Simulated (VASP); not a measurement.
# BeCr3 in VASP: notebook

One crystal, BeCr3, is run at these levels: PBEsol+U; tasks: relaxation of cell and atoms.

Everything below comes from runs of VASP 6.6.1. Logs are shortened: lines on timing, memory, paths and dates and some standing lists are left out, and cuts for length are marked.

**1. Starting point**

Symmetry: Pm-3m, No. 221, cubic system. The conventional cell has a = 3.511 Å, b = 3.511 Å, c = 3.511 Å, α = 90.00°, β = 90.00°, γ = 90.00°. Around Cr (site symmetry 4/mmm) lie 8 Cr at 2.48 Å and 4 Be at 2.48 Å. Be (site symmetry m-3m) is surrounded by 12 Cr at 2.48 Å.

The cell comes from a database or a generator and needn't be the stable form of this composition.

**2. Relaxation of cell and atoms, PBEsol+U, collinear spin, ferromagnetic start**

Input file INCAR:

```
SYSTEM = BeCr3
ALGO = Normal
EDIFF = 1E-6
EDIFFG = -0.02
ENCUT = 600
GGA = PS
IBRION = 2
ISIF = 3
ISMEAR = -1
ISPIN = 2
LASPH = .TRUE.
LCHARG = .FALSE.
LDAU = .TRUE.
LDAUJ = 0 0
LDAUL = 2 -1
LDAUPRINT = 1
LDAUTYPE = 2
LDAUU = 6 0
LMAXMIX = 4
LORBIT = 11
LREAL = .FALSE.
LWAVE = .FALSE.
MAGMOM = 3 3 3 0
NELM = 150
NSW = 40
PREC = Accurate
SIGMA = 0.05
```

Input file KPOINTS:

```
k-points
0
G
  6 6 6
  0 0 0
```

Input file POSCAR:

```
BeCr3
1.0
    3.5112140000      0.0000000000      0.0000000000
    0.0000000000      3.5112140000      0.0000000000
    0.0000000000      0.0000000000      3.5112140000
Cr Be
3 1
Direct
    0.5000000000      0.5000000000      0.0000000000
    0.5000000000      0.0000000000      0.5000000000
    0.0000000000      0.5000000000      0.5000000000
    0.0000000000      0.0000000000      0.0000000000
```

Potentials or basis: VASP PAW PBE potentials, recommended.

Started as:

```sh
$ cat potpaw_PBE.64/Cr_pv/POTCAR potpaw_PBE.64/Be/POTCAR > POTCAR
$ mpirun -np 1 vasp_std > vasp.out
```

OUTCAR:

```text
SYSTEM = BeCr3
   EDIFF = 1E-6
   EDIFFG = -0.02
   ENCUT = 600
   GGA = PS
   IBRION = 2
   ISIF = 3
   ISMEAR = -1
   ISPIN = 2
   LASPH = .TRUE.
   LORBIT = 11
   LREAL = .FALSE.
   NELM = 150
   NSW = 40
   PREC = Accurate

 ion  position               nearest neighbor table
   1  0.500  0.500  0.000-   2 2.48   3 2.48   4 2.48   2 2.48   3 2.48   2 2.48   4 2.48   2 2.48
                             3 2.48   4 2.48   3 2.48   4 2.48
   2  0.500  0.000  0.500-   1 2.48   3 2.48   4 2.48   1 2.48   4 2.48   1 2.48   3 2.48   1 2.48
                             3 2.48   4 2.48   4 2.48   3 2.48
   3  0.000  0.500  0.500-   1 2.48   2 2.48   4 2.48   1 2.48   4 2.48   2 2.48   4 2.48   4 2.48
                             1 2.48   2 2.48   1 2.48   2 2.48
   4  0.000  0.000  0.000-   1 2.48   2 2.48   3 2.48   2 2.48   3 2.48   1 2.48   3 2.48   3 2.48
                             1 2.48   2 2.48   2 2.48   1 2.48

  LATTYP: Found a simple cubic cell.
 ALAT       =     3.5112140000

  Lattice vectors:

 A1 = (   3.5112140000,   0.0000000000,   0.0000000000)
 A2 = (   0.0000000000,   3.5112140000,   0.0000000000)
 A3 = (   0.0000000000,   0.0000000000,   3.5112140000)

Analysis of symmetry for initial positions (statically):
=====================================================================
 Subroutine PRICEL returns:
 Original cell was already a primitive cell.

 Routine SETGRP: Setting up the symmetry group for a
 simple cubic supercell.

 Subroutine GETGRP returns: Found 48 space group operations
 (whereof 48 operations were pure point group operations)
 out of a pool of 48 trial point group operations.

The static configuration has the point symmetry O_h .

Analysis of symmetry for dynamics (positions and initial velocities):
=====================================================================
 Subroutine PRICEL returns:
 Original cell was already a primitive cell.

 Routine SETGRP: Setting up the symmetry group for a
 simple cubic supercell.

 Subroutine GETGRP returns: Found 48 space group operations
 (whereof 48 operations were pure point group operations)
 out of a pool of 48 trial point group operations.

The dynamic configuration has the point symmetry O_h .

Analysis of structural, dynamic, and magnetic symmetry:
=====================================================================
 Subroutine PRICEL returns:
 Original cell was already a primitive cell.

 Routine SETGRP: Setting up the symmetry group for a
 simple cubic supercell.

 Subroutine GETGRP returns: Found 48 space group operations
 (whereof 48 operations were pure point group operations)
 out of a pool of 48 trial point group operations.

The overall configuration has the point symmetry O_h .

 Subroutine INISYM returns: Found 48 space group operations
 (whereof 48 operations are pure point group operations),
 and found     1 'primitive' translations

----------------------------------------------------------------------------------------

                                     Primitive cell

  volume of cell :      43.2884

  direct lattice vectors                    reciprocal lattice vectors
     3.511214000  0.000000000  0.000000000     0.284801781  0.000000000  0.000000000
     0.000000000  3.511214000  0.000000000     0.000000000  0.284801781  0.000000000
     0.000000000  0.000000000  3.511214000     0.000000000  0.000000000  0.284801781

  length of vectors
     3.511214000  3.511214000  3.511214000     0.284801781  0.284801781  0.284801781

  position of ions in fractional coordinates (direct lattice)
     0.500000000  0.500000000  0.000000000
     0.500000000  0.000000000  0.500000000
     0.000000000  0.500000000  0.500000000
     0.000000000  0.000000000  0.000000000

[... 65 lines left out ...]
   ISTART =      0    job   : 0-new  1-cont  2-samecut
   ICHARG =      2    charge: 1-file 2-atom 10-const
   ISPIN  =      2    spin polarized calculation?
   LNONCOLLINEAR =      F non collinear calculations
   LSORBIT =      F    spin-orbit coupling
   LASPH  =      T    aspherical Exc in radial PAW
   ENCUT  =  600.0 eV  44.10 Ry    6.64 a.u.   7.01  7.01  7.01*2*pi/ulx,y,z
   NELM   =    150;   NELMIN=  2; NELMDL= -5     # of ELM steps
   EDIFF  = 0.1E-05   stopping-criterion for ELM
   LREAL  =      F    real-space projection
   EDIFFG = -.2E-01   stopping-criterion for IOM
   NSW    =     40    number of steps for IOM
   IBRION =      2    ionic relax: 0-MD 1-quasi-New 2-CG
   NFREE  =      1    steps in history (QN), initial steepest desc. (CG)
   ISIF   =      3    stress and relaxation
   ISYM   =      2    0-nonsym 1-usesym 2-fastsym
   POTIM  = 0.5000    time-step for ionic-motion
   TEBEG  =    0.0;   TEEND  =   0.0 temperature during run
   PSTRESS=    0.0 pullay stress
   NELECT =      38.0000    total number of electrons
   NUPDOWN=      -1.0000    fix difference up-down
   EMIN   =  10.00;   EMAX   =-10.00  energy-range for DOS
   EFERMI =   0.00;   METHOD = LEGACY
   ISMEAR =    -1;   SIGMA  =   0.05  broadening in eV -4-tet -1-fermi 0-gaus
   EFERMI_NEDOS =   21; number of points for ismear=-14 and -15
   IALGO  =     38    algorithm
   IMIX   =      4    mixing-type and parameters
     AMIX     =   0.40;   BMIX     =  1.00
     AMIX_MAG =   1.60;   BMIX_MAG =  1.00
  volume/ion in A,a.u.               =      10.82        73.03
  Fermi-wavevector in a.u.,A,eV,Ry     =   1.567516  2.962176 33.430975  2.457107
  Thomas-Fermi vector in A             =   2.669684
   LORBIT       =     11    0 simple, 1 ext, 2 COOP (PROOUT), +10 PAW based schemes
 LDA+U is selected, type is set to LDAUTYPE =  2
   angular momentum for each species LDAUL =     2   -1
   U (eV)           for each species LDAUU =   6.0  0.0
   J (eV)           for each species LDAUJ =   0.0  0.0
   GGA     = PS    functional components
   LHFCALC =     F    Hartree Fock is set to
   AEXX    =    0.0000 exact exchange contribution
   IVDW    =     0    specifies the selected vdW correction
   LEPSILON=     F    determine dielectric tensor
   LRPA    =     F    only Hartree local field effects (RPA)
 conjugate gradient relaxation of ions
 spin polarized calculation
  energy-cutoff  :      600.00
  volume of cell :       43.29
 maximum number of plane-waves:      1472
   NGX = 15   NGY = 15   NGZ = 15

--------------------------------------- Ionic step        1  -------------------------------------------

 number of electron      37.9999984 magnetization       8.5781036

 number of electron      37.9999984 magnetization      11.1900027

 Free energy of the ion-electron system (eV)
  ---------------------------------------------------
  Ewald energy   TEWEN  =     -3740.68869392
  -Hartree energ DENC   =     -1100.43520943
  -exchange      EXHF   =         0.00000000
  -V(xc)+E(xc)   XCENC  =       174.68140071
  PAW double counting   =      4768.92995429    -4893.46218970
  entropy T*S    EENTRO =        -0.01889057
  eigenvalues    EBANDS =      -430.29361425
  Solvation  Ediel_sol  =         0.00000000
  ext. energy  EPLUGINS =         0.00000000
  ---------------------------------------------------
  free energy    TOTEN  =       -16.83136270 eV

  energy without entropy =      -16.81247213  energy(sigma->0) =      -16.82191742

 E-fermi :  10.0203     XC(G=0): -12.9001     alpha+bet :-18.7275

 val. band max:        9.9993378740   @ k =   0.1667   0.0000   0.0000
 cond. band min:      10.0230609802   @ k =   0.5000   0.5000   0.0000
 fundamental gap:      0.0237231062
 Fermi energy:        10.0202729121

 spin component 1

 k-point     1 :       0.0000    0.0000    0.0000
  band No.  band energies     occupation
      1     -33.7370      1.00000
      2     -33.7370      1.00000
      3     -33.7370      1.00000
      4     -33.1517      1.00000
      5     -33.1517      1.00000
      6     -33.1517      1.00000
[... 1417 lines left out ...]
  o =  0.0057  v =  0.0000  0.0000  0.0000  0.0000  0.0000 -0.0109  0.0000  0.0000 -0.9999  0.0000      0.0000  0.0000  0.0000  0.0000  0.0000  0.0000  0.0000  0.0000  0.0000  0.0000
  o =  0.0057  v =  0.0000  0.0000  0.0000  0.0000  0.0000  0.9999  0.0000 -0.0000 -0.0109  0.0000      0.0000  0.0000  0.0000  0.0000  0.0000  0.0000  0.0000  0.0000  0.0000  0.0000
  o =  0.0097  v =  0.0000  0.0000  0.0000  0.0000  0.0000  0.0000 -0.0000  0.8660  0.0000  0.5000      0.0000  0.0000  0.0000  0.0000  0.0000  0.0000  0.0000  0.0000  0.0000  0.0000
  o =  0.0107  v =  0.0000  0.0000  0.0000  0.0000  0.0000  0.0000 -0.0000  0.5000 -0.0000 -0.8660      0.0000  0.0000  0.0000  0.0000  0.0000  0.0000  0.0000  0.0000  0.0000  0.0000
  o =  0.0168  v =  0.0000  0.0000  0.0000  0.0000  0.0000  0.0000 -1.0000 -0.0000 -0.0000  0.0000      0.0000  0.0000  0.0000  0.0000  0.0000  0.0000  0.0000  0.0000  0.0000  0.0000
  o =  0.8204  v =  1.0000  0.0000  0.0000  0.0000  0.0000  0.0000  0.0000  0.0000  0.0000  0.0000      0.0000  0.0000  0.0000  0.0000  0.0000  0.0000  0.0000  0.0000  0.0000  0.0000
  o =  0.8204  v =  0.0000 -0.0000  0.0000  1.0000 -0.0000  0.0000  0.0000  0.0000  0.0000  0.0000      0.0000  0.0000  0.0000  0.0000  0.0000  0.0000  0.0000  0.0000  0.0000  0.0000
  o =  0.8525  v =  0.0000 -0.0000 -0.8660  0.0000 -0.5000  0.0000  0.0000  0.0000  0.0000  0.0000      0.0000  0.0000  0.0000  0.0000  0.0000  0.0000  0.0000  0.0000  0.0000  0.0000
  o =  0.8540  v =  0.0000  1.0000 -0.0000  0.0000 -0.0000  0.0000  0.0000  0.0000  0.0000  0.0000      0.0000  0.0000  0.0000  0.0000  0.0000  0.0000  0.0000  0.0000  0.0000  0.0000
  o =  0.8870  v =  0.0000  0.0000 -0.5000  0.0000  0.8660  0.0000  0.0000  0.0000  0.0000  0.0000      0.0000  0.0000  0.0000  0.0000  0.0000  0.0000  0.0000  0.0000  0.0000  0.0000

 number of electron      37.9999922 magnetization      13.9815627

 Free energy of the ion-electron system (eV)
  ---------------------------------------------------
  Ewald energy   TEWEN  =     -3206.32876198
  -Hartree energ DENC   =     -1410.75854283
  -exchange      EXHF   =         0.00000000
  -V(xc)+E(xc)   XCENC  =       172.86704848
  PAW double counting   =      4126.76254693    -4242.92202042
  entropy T*S    EENTRO =        -0.01240303
  eigenvalues    EBANDS =      -577.00752474
  Solvation  Ediel_sol  =         0.00000000
  ext. energy  EPLUGINS =         0.00000000
  ---------------------------------------------------
  free energy    TOTEN  =       -20.72070524 eV

  energy without entropy =      -20.70830221  energy(sigma->0) =      -20.71450372

 E-fermi :   5.4403     XC(G=0): -10.5126     alpha+bet :-11.7937

 val. band max:        5.3765680860   @ k =   0.3333   0.1667   0.1667
 cond. band min:       5.4479052758   @ k =   0.1667   0.1667   0.0000
 fundamental gap:      0.0713371897
 Fermi energy:         5.4402753827

 spin component 1

 k-point     1 :       0.0000    0.0000    0.0000
  band No.  band energies     occupation
      1     -37.3725      1.00000
      2     -37.3725      1.00000
      3     -37.3725      1.00000
      4     -37.2203      1.00000
      5     -37.2203      1.00000
      6     -37.2203      1.00000
[... 1271 lines left out ...]
  FREE ENERGIE OF THE ION-ELECTRON SYSTEM (eV)
  ---------------------------------------------------
  free  energy   TOTEN  =       -20.7207052408 eV

  energy  without entropy=      -20.7083022075  energy(sigma->0) =      -20.71450372

 reached required accuracy - stopping structural energy minimisation

 total charge

# of ion       s       p       d       tot
------------------------------------------
    1        0.259   6.161   4.261  10.681
    2        0.259   6.161   4.261  10.681
    3        0.259   6.161   4.261  10.681
    4        0.411   0.380   0.000   0.792
--------------------------------------------------
tot          1.190  18.863  12.782  32.834

 magnetization (x)

# of ion       s       p       d       tot
------------------------------------------
    1        0.032   0.066   4.166   4.264
    2        0.032   0.066   4.166   4.264
    3        0.032   0.066   4.166   4.264
    4       -0.083  -0.061   0.000  -0.143
--------------------------------------------------
tot          0.012   0.138  12.497  12.647
```

It took 78 s on 1 thread of Intel Xeon 6975P-C (Granite Rapids), shared host; peak memory 0.2 GiB.

What came out:

```yaml
Free_energy: -20.7207 eV
Relaxed_volume: 17.18 Å³/atom
Relaxed_cell: a = 4.096 Å, b = 4.096 Å, c = 4.096 Å, α = 90.00°, β = 90.00°, γ = 90.00°
Space_group_after_relaxing: Pm-3m (No. 221)
Energy_gained_by_relaxing: 972.3 meV/atom
Ionic_steps: 3
Pressure_after_relaxing: -0.1 GPa
Band_gap_on_the_k_mesh: none (a metal, or a gap under the smearing width)
Net_moment: 13.98 μB per cell
Site_moments: Cr +4.26; Be -0.14 μB
Valence_electrons_inside_the_program's_atomic_spheres: Cr 10.68; Be 0.79
```

The path:
```csv
step,energy change (eV),largest force (eV/Å),pressure (GPa),volume (Å³)
1,0.0000,0.0000,63.96,43.29
2,-3.7308,0.0000,-5.87,76.39
3,-3.8893,0.0000,-0.09,68.74
```

Final structure:
```cif
data_structure
_symmetry_space_group_name_H-M 'P 1'
_symmetry_Int_Tables_number 1
_cell_length_a 4.0964
_cell_length_b 4.0964
_cell_length_c 4.0964
_cell_angle_alpha 90.000
_cell_angle_beta 90.000
_cell_angle_gamma 90.000
_cell_volume 68.74
loop_
_atom_site_label
_atom_site_type_symbol
_atom_site_fract_x
_atom_site_fract_y
_atom_site_fract_z
_atom_site_occupancy
Cr1 Cr 0.50000 0.50000 0.00000 1
Cr2 Cr 0.50000 0.00000 0.50000 1
Cr3 Cr 0.00000 0.50000 0.50000 1
Be1 Be 0.00000 0.00000 0.00000 1
```

Levels at points of the mesh, in eV from the Fermi level:
Spin up:
| k point | band 22 | band 23 | band 24 | band 25 | band 26 | band 27 | band 28 |
| --- | --- | --- | --- | --- | --- | --- | --- |
| (0.00, 0.00, 0.00) | -0.80 | -0.44 | -0.44 | -0.44 | 0.40 | 0.40 | 0.40 |
| (0.50, 0.00, 0.00) | -1.68 | -1.68 | -1.67 | -1.36 | -0.44 | 3.69 | 3.69 |
| (0.50, 0.50, 0.00) | -1.96 | -1.47 | -1.42 | -1.41 | -0.68 | 0.38 | 0.38 |
| (0.50, 0.50, 0.50) | -1.40 | -1.40 | -1.40 | -1.10 | -0.69 | -0.69 | -0.69 |
Spin down:
| k point | band 9 | band 10 | band 11 | band 12 | band 13 | band 14 | band 15 | band 16 |
| --- | --- | --- | --- | --- | --- | --- | --- | --- |
| (0.00, 0.00, 0.00) | -38.56 | -6.26 | 0.11 | 1.24 | 1.24 | 1.24 | 1.90 | 1.90 |
| (0.50, 0.00, 0.00) | -38.58 | -4.43 | -3.67 | 1.15 | 1.15 | 1.25 | 3.09 | 3.77 |
| (0.50, 0.50, 0.00) | -38.55 | -3.03 | -2.08 | -2.08 | -0.81 | 1.33 | 3.54 | 4.07 |
| (0.50, 0.50, 0.50) | -38.55 | -2.27 | -0.68 | -0.68 | -0.68 | 0.88 | 0.88 | 0.88 |

Caveat: the electronic state changed during the relaxation; the volume moved by over fifteen percent; the potentials were made for another functional, which shifts forces and pressure.

[end of part 1 of 2]

The «fundamental gap» in VASP's log is the distance between the sampled levels on either side of the Fermi energy, which even a metal has on a finite mesh.

Refining the calculation:

There is a warning in the output of the VASP run above:

```
Your highest band is occupied at some k-points! Unless you are
performing a calculation for an insulator or semiconductor, without
unoccupied bands, you have included TOO FEW BANDS!! Please increase
the parameter NBANDS in file INCAR to ensure that the highest band
is unoccupied at all k-points. It is always recommended to include
a few unoccupied bands to accelerate the convergence of
molecular-dynamics runs (even for insulators or semiconductors),
since the presence of unoccupied bands improves wavefunction
prediction and helps to suppress 'band-crossings'.
```

With 28 bands the highest one wasn't always empty. A run without an empty band can't tell whether further states should be occupied, and if they should, its results are off.

So the calculation was run again with this line in the INCAR, all else as before:

```
NBANDS = 40
```

The warning no longer appears.

|  | first run | second run |
| --- | --- | --- |
| energy per atom, σ → 0 (eV) | -5.1786 | -5.1786 |
| relaxed volume per atom (Å³) | 17.18 | 17.18 |
| relaxed length of the first cell vector (Å) | 4.096 | 4.096 |
| size of the cell's net moment (μB) | 13.98 | 13.98 |

Here the values hardly move, which could only be known by checking.

Both runs used VASP 6.6.1, the later one in a build with local bug fixes. The second took 190 s on one core of an Intel Xeon Platinum 8375C, on a shared host.
